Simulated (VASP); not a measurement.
# HPt16 (a cell with a defect) in VASP: single point with PBE

Aim: the single point of HPt16 (a cell with a defect) with PBE.

All numbers are computed with VASP 6.6.1; they aren't measurements. Logs are shortened: lines on timing, memory, paths and dates and some standing lists are left out, and cuts for length are marked.

## (1) The cell of the first run

The cell holds a defect, 17 atoms: a = 7.055 Å, b = 7.055 Å, c = 7.055 Å, α = 109.47°, β = 109.47°, γ = 109.47°.

## (2) Single point, PBE

Contents of INCAR:

```
SYSTEM = HPt16
PREC = Accurate ; ENCUT = 400
EDIFF = 1E-6 ; ISMEAR = -1
SIGMA = 1.0 ; LREAL = .FALSE.
LASPH = .TRUE. ; NELM = 120
ALGO = Normal ; ISIF = 2
LWAVE = .FALSE. ; LCHARG = .FALSE.
GGA = PE ; NBANDS = 94
GGA_COMPAT = .FALSE.
```

Contents of KPOINTS:

```
regular mesh
0
G
  3 3 3
  0 0 0
```

Contents of POSCAR:

```
HPt16
1.0
   -4.0729267900      4.0729267900      4.0729267900
    4.0729267900     -4.0729267900      4.0729267900
    4.0729267900      4.0729267900     -4.0729267900
Pt H
16 1
Direct
   -0.0083291455     -0.0196576084      0.0030945805
   -0.0076923799      0.2494268992      0.7352096304
   -0.0039642254      0.5010190718      0.5015069274
   -0.0039798162      0.7474162088      0.2550188239
    0.2474570627     -0.0012492245      0.7525911115
    0.2480814294      0.2494602904      0.5013907947
    0.2608356484      0.5186093708      0.2722814716
    0.2482338996      0.7476042799      0.0033663753
    0.4981782400      0.0033612193      0.5054285545
    0.4981233655      0.2494579580      0.2538953076
    0.4981762758      0.5001798719      0.0032975059
    0.4980720510      0.7515246794      0.7570946297
    0.7444837966     -0.0020923529      0.2499490053
    0.7437386322      0.2494594311      0.0033867537
    0.7443056692      0.4955928756      0.7515502138
    0.7501042021      0.7513167208      0.5052203504
    0.1002939707      0.2495328427      0.0048203665
```

Potentials or basis: VASP PAW PBE potentials, release 64 (Pt, H).

Started as:

```
$ cat potpaw_PBE.64/Pt/POTCAR potpaw_PBE.64/H/POTCAR > POTCAR
$ mpirun -np 1 vasp_std > vasp.out
```

OUTCAR:

```text
SYSTEM = HPt16
   PREC = Accurate
   ENCUT = 400
   EDIFF = 1E-6
   ISMEAR = -1
   LREAL = .FALSE.
   LASPH = .TRUE.
   NELM = 120
   ISIF = 2
   GGA = PE

 ion  position               nearest neighbor table
   1  0.992  0.980  0.003-  17 1.79  15 2.79   4 2.79   8 2.82  12 2.85  13 2.85  16 2.87   6 2.87
                             5 2.92  10 2.92  14 2.98   2 3.09   7 3.10
   2  0.992  0.249  0.735-  17 1.80  13 2.80   3 2.80   6 2.82   9 2.85  15 2.85  16 2.87   8 2.87
                             5 2.92  11 2.92  14 2.98   1 3.09   7 3.09
   3  0.996  0.501  0.502-   2 2.80   4 2.84   7 2.85  16 2.86   5 2.87  10 2.87  14 2.87  15 2.89
                             8 2.89  12 2.89  13 2.90   6 2.90
   4  0.996  0.747  0.255-   1 2.79   3 2.84   7 2.85  16 2.86   5 2.87  11 2.87  14 2.87  13 2.89
                             6 2.89   9 2.89  15 2.90   8 2.90
   5  0.247  0.999  0.753-  14 2.86  16 2.86   4 2.87   3 2.87  12 2.87   9 2.87  10 2.89  11 2.89
                             6 2.89   8 2.89   2 2.92   1 2.92
   6  0.248  0.249  0.501-   2 2.82   9 2.86  15 2.86  10 2.87   7 2.87   1 2.87  11 2.89   5 2.89
                             4 2.89  12 2.89  13 2.90   3 2.90
   7  0.261  0.519  0.272-  17 1.79   9 2.79  12 2.79  16 2.82   4 2.85   3 2.85   8 2.87   6 2.87
                            11 2.92  10 2.92  14 2.98   2 3.09   1 3.10
   8  0.248  0.748  0.003-   1 2.82  12 2.86  13 2.86  11 2.86   7 2.87   2 2.87  10 2.89   3 2.89
                             5 2.89   9 2.89   4 2.90  15 2.90
   9  0.498  0.003  0.505-   7 2.79  15 2.84   2 2.85   6 2.86  10 2.87   5 2.87  14 2.87  13 2.89
                             8 2.89   4 2.89  12 2.90  16 2.90
  10  0.498  0.249  0.254-  14 2.86   6 2.87   9 2.87  15 2.87  13 2.87   3 2.87   5 2.89  11 2.89
                             8 2.89  16 2.89   7 2.92   1 2.92
  11  0.498  0.500  0.003-  14 2.86   8 2.86  12 2.87  13 2.87   4 2.87  15 2.87  10 2.89   5 2.89
                             6 2.89  16 2.89   2 2.92   7 2.92
  12  0.498  0.752  0.757-   7 2.79  13 2.84   1 2.85   8 2.86  11 2.87   5 2.87  14 2.87   3 2.89
                             6 2.89  15 2.89   9 2.90  16 2.90
  13  0.744  0.998  0.250-   2 2.80  12 2.84   1 2.85   8 2.86  11 2.87  10 2.87  14 2.87   9 2.89
                            16 2.89   4 2.89   3 2.90   6 2.90
  14  0.744  0.249  0.003-  10 2.86   5 2.86  11 2.86  12 2.87   4 2.87   9 2.87  15 2.87  13 2.87
                             3 2.87   2 2.98   1 2.98   7 2.98
  15  0.744  0.496  0.752-   1 2.79   9 2.84   2 2.85   6 2.86  10 2.87  11 2.87  14 2.87   3 2.89
                            16 2.89  12 2.89   4 2.90   8 2.90
  16  0.750  0.751  0.505-   7 2.82   4 2.86   3 2.86   5 2.86   1 2.87   2 2.87  10 2.89  13 2.89
                            11 2.89  15 2.89  12 2.90   9 2.90
  17  0.100  0.250  0.005-   7 1.79   1 1.79   2 1.80

  LATTYP: Found a body centered cubic cell.
 ALAT       =     8.1458535800

  Lattice vectors:

 A1 = (  -4.0729267900,   4.0729267900,   4.0729267900)
 A2 = (   4.0729267900,  -4.0729267900,   4.0729267900)
 A3 = (   4.0729267900,   4.0729267900,  -4.0729267900)

Analysis of symmetry for initial positions (statically):
=====================================================================
 Subroutine PRICEL returns:
 Original cell was already a primitive cell.

 Routine SETGRP: Setting up the symmetry group for a
 body centered cubic supercell.

 Subroutine GETGRP returns: Found  1 space group operations
 (whereof  1 operations were pure point group operations)
 out of a pool of 48 trial point group operations.

The static configuration has the point symmetry C_1 .

Analysis of symmetry for dynamics (positions and initial velocities):
=====================================================================
 Subroutine PRICEL returns:
 Original cell was already a primitive cell.

 Routine SETGRP: Setting up the symmetry group for a
 body centered cubic supercell.

 Subroutine GETGRP returns: Found  1 space group operations
 (whereof  1 operations were pure point group operations)
 out of a pool of 48 trial point group operations.

The dynamic configuration has the point symmetry C_1 .

 Subroutine INISYM returns: Found  1 space group operations
 (whereof  1 operations are pure point group operations),
 and found     1 'primitive' translations

----------------------------------------------------------------------------------------

                                     Primitive cell

  volume of cell :     270.2588

  direct lattice vectors                    reciprocal lattice vectors
    -4.072926790  4.072926790  4.072926790     0.000000000  0.122761843  0.122761843
     4.072926790 -4.072926790  4.072926790     0.122761843  0.000000000  0.122761843
     4.072926790  4.072926790 -4.072926790     0.122761843  0.122761843  0.000000000

  length of vectors
     7.054516136  7.054516136  7.054516136     0.173611464  0.173611464  0.173611464

  position of ions in fractional coordinates (direct lattice)
     0.991670855  0.980342392  0.003094580
[... 54 lines left out ...]

  Shift w.r.t. Gamma in fractional coordinates (k-lattice)
     0.000000000  0.000000000  0.000000000

 Subroutine IBZKPT returns following result:
 ===========================================

 Found     14 irreducible k-points:

 Following reciprocal coordinates:
            Coordinates               Weight
  0.000000  0.000000  0.000000      1.000000
  0.333333  0.000000  0.000000      2.000000
  0.000000  0.333333  0.000000      2.000000
  0.000000  0.000000  0.333333      2.000000
  0.333333  0.000000 -0.333333      2.000000
  0.333333 -0.333333  0.000000      2.000000
  0.000000  0.333333 -0.333333      2.000000
  0.333333  0.333333  0.000000      2.000000
  0.000000  0.333333  0.333333      2.000000
  0.333333  0.000000  0.333333      2.000000
 -0.333333 -0.333333 -0.333333      2.000000
 -0.333333  0.333333  0.333333      2.000000
  0.333333 -0.333333  0.333333      2.000000
  0.333333  0.333333 -0.333333      2.000000
   k-points           NKPTS =     14   k-points in BZ     NKDIM =     14   number of bands    NBANDS=     94
   number of dos      NEDOS =    301   number of ions     NIONS =     17
   total plane-waves  NPLWV = 110592
   dimension x,y,z NGX =    48 NGY =   48 NGZ =   48
   dimension x,y,z NGXF=    96 NGYF=   96 NGZF=   96
   ions per type =              16   1
   NGX,Y,Z   is equivalent  to a cutoff of  11.31, 11.31, 11.31 a.u.
   NGXF,Y,Z  is equivalent  to a cutoff of  22.62, 22.62, 22.62 a.u.
 SYSTEM =  HPt16
   PREC   = accura    normal or accurate (medium, high low for compatibility)
   ISTART =      0    job   : 0-new  1-cont  2-samecut
   ICHARG =      2    charge: 1-file 2-atom 10-const
   ISPIN  =      1    spin polarized calculation?
   LNONCOLLINEAR =      F non collinear calculations
   LSORBIT =      F    spin-orbit coupling
   LASPH  =      T    aspherical Exc in radial PAW
   ENCUT  =  400.0 eV  29.40 Ry    5.42 a.u.  11.50 11.50 11.50*2*pi/ulx,y,z
   NELM   =    120;   NELMIN=  2; NELMDL= -5     # of ELM steps
   EDIFF  = 0.1E-05   stopping-criterion for ELM
   LREAL  =      F    real-space projection
   EDIFFG = 0.1E-04   stopping-criterion for IOM
   NSW    =      0    number of steps for IOM
[... 5 lines left out ...]
   TEBEG  =    0.0;   TEEND  =   0.0 temperature during run
   PSTRESS=    0.0 pullay stress
   NELECT =     161.0000    total number of electrons
   NUPDOWN=      -1.0000    fix difference up-down
   EMIN   =  10.00;   EMAX   =-10.00  energy-range for DOS
   EFERMI =   0.00;   METHOD = LEGACY
   ISMEAR =    -1;   SIGMA  =   1.00  broadening in eV -4-tet -1-fermi 0-gaus
   EFERMI_NEDOS =   21; number of points for ismear=-14 and -15
   IALGO  =     38    algorithm
   IMIX   =      4    mixing-type and parameters
     AMIX     =   0.40;   BMIX     =  1.00
     AMIX_MAG =   1.60;   BMIX_MAG =  1.00
  volume/ion in A,a.u.               =      15.90       107.28
  Fermi-wavevector in a.u.,A,eV,Ry     =   1.377495  2.603089 25.816971  1.897494
  Thomas-Fermi vector in A             =   2.502644
   LORBIT       =      0    0 simple, 1 ext, 2 COOP (PROOUT), +10 PAW based schemes
   GGA     = PE    functional components
   LHFCALC =     F    Hartree Fock is set to
   AEXX    =    0.0000 exact exchange contribution
   IVDW    =     0    specifies the selected vdW correction
   LEPSILON=     F    determine dielectric tensor
   LRPA    =     F    only Hartree local field effects (RPA)
 non-spin polarized calculation
  energy-cutoff  :      400.00
  volume of cell :      270.26
 maximum number of plane-waves:      4935
 NGX is ok and might be reduce to    48
   NGX = 23   NGY = 23   NGZ = 23

 number of electron     161.0000002 magnetization

 Free energy of the ion-electron system (eV)
  ---------------------------------------------------
  ext. energy  EPLUGINS =         0.00000000
  ---------------------------------------------------
  free energy    TOTEN  =      -125.45663299 eV

  energy without entropy =      -82.15575387  energy(sigma->0) =     -103.80619343

 E-fermi :  10.1004     XC(G=0): -12.8603

 val. band max:        9.9705106963   @ k =   0.0000   0.3333   0.3333
 cond. band min:      10.1673141627   @ k =  -0.3333   0.3333   0.3333
 fundamental gap:      0.1968034664
 Fermi energy:        10.1004422118

 k-point     1 :       0.0000    0.0000    0.0000
  band No.  band energies     occupation
      1      -0.1639      1.99993
      2       1.7670      1.99952
      3       3.3537      1.99765
      4       3.3545      1.99765
      5       3.3927      1.99756
      6       3.7523      1.99651
[... 1319 lines left out ...]
     91      13.3031      0.07813
     92      13.8748      0.04488
 [bands above 92 left out]

------------------------ aborting loop because EDIFF is reached ----------------------------------------

  FORCE on cell =-STRESS in cart. coord.  units (eV):
  Direction    XX          YY          ZZ          XY          YZ          ZX
  --------------------------------------------------------------------------------------
  -------------------------------------------------------------------------------------
  Total        3.3003220      3.3459955      3.3309791      0.4238756     -0.4458651      0.4946820
  in kB       19.5653260     19.8360927     19.7470708      2.5128651     -2.6432256      2.9326271
  external PRESSURE =      19.7161632 kB  Pullay stress =       0.0000000 kB

 VOLUME and BASIS-vectors are now :
 -----------------------------------------------------------------------------
  energy-cutoff  :      400.00
  volume of cell :      270.26
      direct lattice vectors                 reciprocal lattice vectors
    -4.072926790  4.072926790  4.072926790     0.000000000  0.122761843  0.122761843
     4.072926790 -4.072926790  4.072926790     0.122761843  0.000000000  0.122761843
     4.072926790  4.072926790 -4.072926790     0.122761843  0.122761843  0.000000000

 POSITION                                       TOTAL-FORCE (eV/Angst)
 -----------------------------------------------------------------------------------
     -0.03354      0.05874      8.01926        -0.006481      0.015841     -0.015886
     -0.03124      6.02015      2.06304        -0.005256     -0.016099      0.006710
      0.02643      4.05877      4.05479        -0.006389     -0.000030      0.005887
      0.02613      2.05122      6.06222        -0.003157      0.006117     -0.000576
      6.12521      0.00528      2.01046         0.007138     -0.001333     -0.002892
      2.04774      2.03651     -0.01568        -0.007444      0.000985      0.007338
[... 9 lines left out ...]
      2.06266      2.05279      4.05745         0.000077      0.004543      0.004292
      0.62747     -0.58821      1.40519         0.006715     -0.035889     -0.007805
 -----------------------------------------------------------------------------------
    total drift:                               -0.000098     -0.000077      0.000232

  FREE ENERGIE OF THE ION-ELECTRON SYSTEM (eV)
  ---------------------------------------------------
  free  energy   TOTEN  =      -125.4566329942 eV

  energy  without entropy=      -82.1557538676  energy(sigma->0) =     -103.80619343
```

It took 37 min on 1 thread of Oxide Virtual Turin-like, shared host; peak memory 0.39 GiB.

Results:

```yaml
Free_energy: -125.4566 eV
Pressure: 2.0 GPa
Largest_force: 0.037 eV/Å
Band_gap_on_the_k_mesh: zero (an odd number of electrons rules out a gap without spin polarisation)
```

Forces on the atoms (eV/Å):
```
Pt  -0.006  0.016 -0.016
Pt  -0.005 -0.016  0.007
Pt  -0.006  0.000  0.006
Pt  -0.003  0.006 -0.001
Pt   0.007 -0.001 -0.003
Pt  -0.007  0.001  0.007
Pt   0.016  0.015  0.008
Pt  -0.005  0.006  0.000
Pt   0.001  0.005  0.005
Pt   0.006 -0.006 -0.007
Pt   0.004 -0.002 -0.008
Pt   0.001  0.005  0.003
Pt  -0.005 -0.002  0.006
Pt   0.002 -0.001 -0.003
Pt  -0.005  0.005 -0.002
Pt   0.000  0.005  0.004
H    0.007 -0.036 -0.008
```

Caveat: the k points lie up to 0.36 Å⁻¹ apart, too coarse for converged energies and pressures of a metal; the highest band isn't always empty, so the run may have too few bands; so wide a smearing shifts energies and pressures; spin-orbit coupling is left out, which moves the levels of the heavy elements.

The gap in the log of VASP goes by the Fermi energy; the results here count the filled bands.

A second look at the settings:

There is a warning in the output of the VASP run above:

```
Your highest band is occupied at some k-points! Unless you are
performing a calculation for an insulator or semiconductor, without
unoccupied bands, you have included TOO FEW BANDS!! Please increase
the parameter NBANDS in file INCAR to ensure that the highest band
is unoccupied at all k-points. It is always recommended to include
a few unoccupied bands to accelerate the convergence of
molecular-dynamics runs (even for insulators or semiconductors),
since the presence of unoccupied bands improves wavefunction
prediction and helps to suppress 'band-crossings'.
```

With 94 bands the highest one wasn't always empty. A run without an empty band can't tell whether further states should be occupied, and if they should, its results are off.

The run was repeated with this line in the INCAR, all else as before:

```
NBANDS = 132
```

The warning no longer appears.

|  | first run | second run |
| --- | --- | --- |
| energy per atom, σ → 0 (eV) | -6.1062 | -6.0821 |
| pressure (GPa) | 1.97 | 2.48 |
| largest force on an atom (eV/Å) | 0.037 | 0.033 |

With the change the energy per atom rises by 0.0241 eV and the pressure rises by 0.51 GPa. As far as this setting goes, the second run's values are the better ones. The other settings and the input cell are as before, and weren't tested.

Both runs used VASP 6.6.1, the later one in a build with local bug fixes that don't change this comparison. The second took 5.5 min on one core of an Intel Xeon 6975P-C, on a shared host.
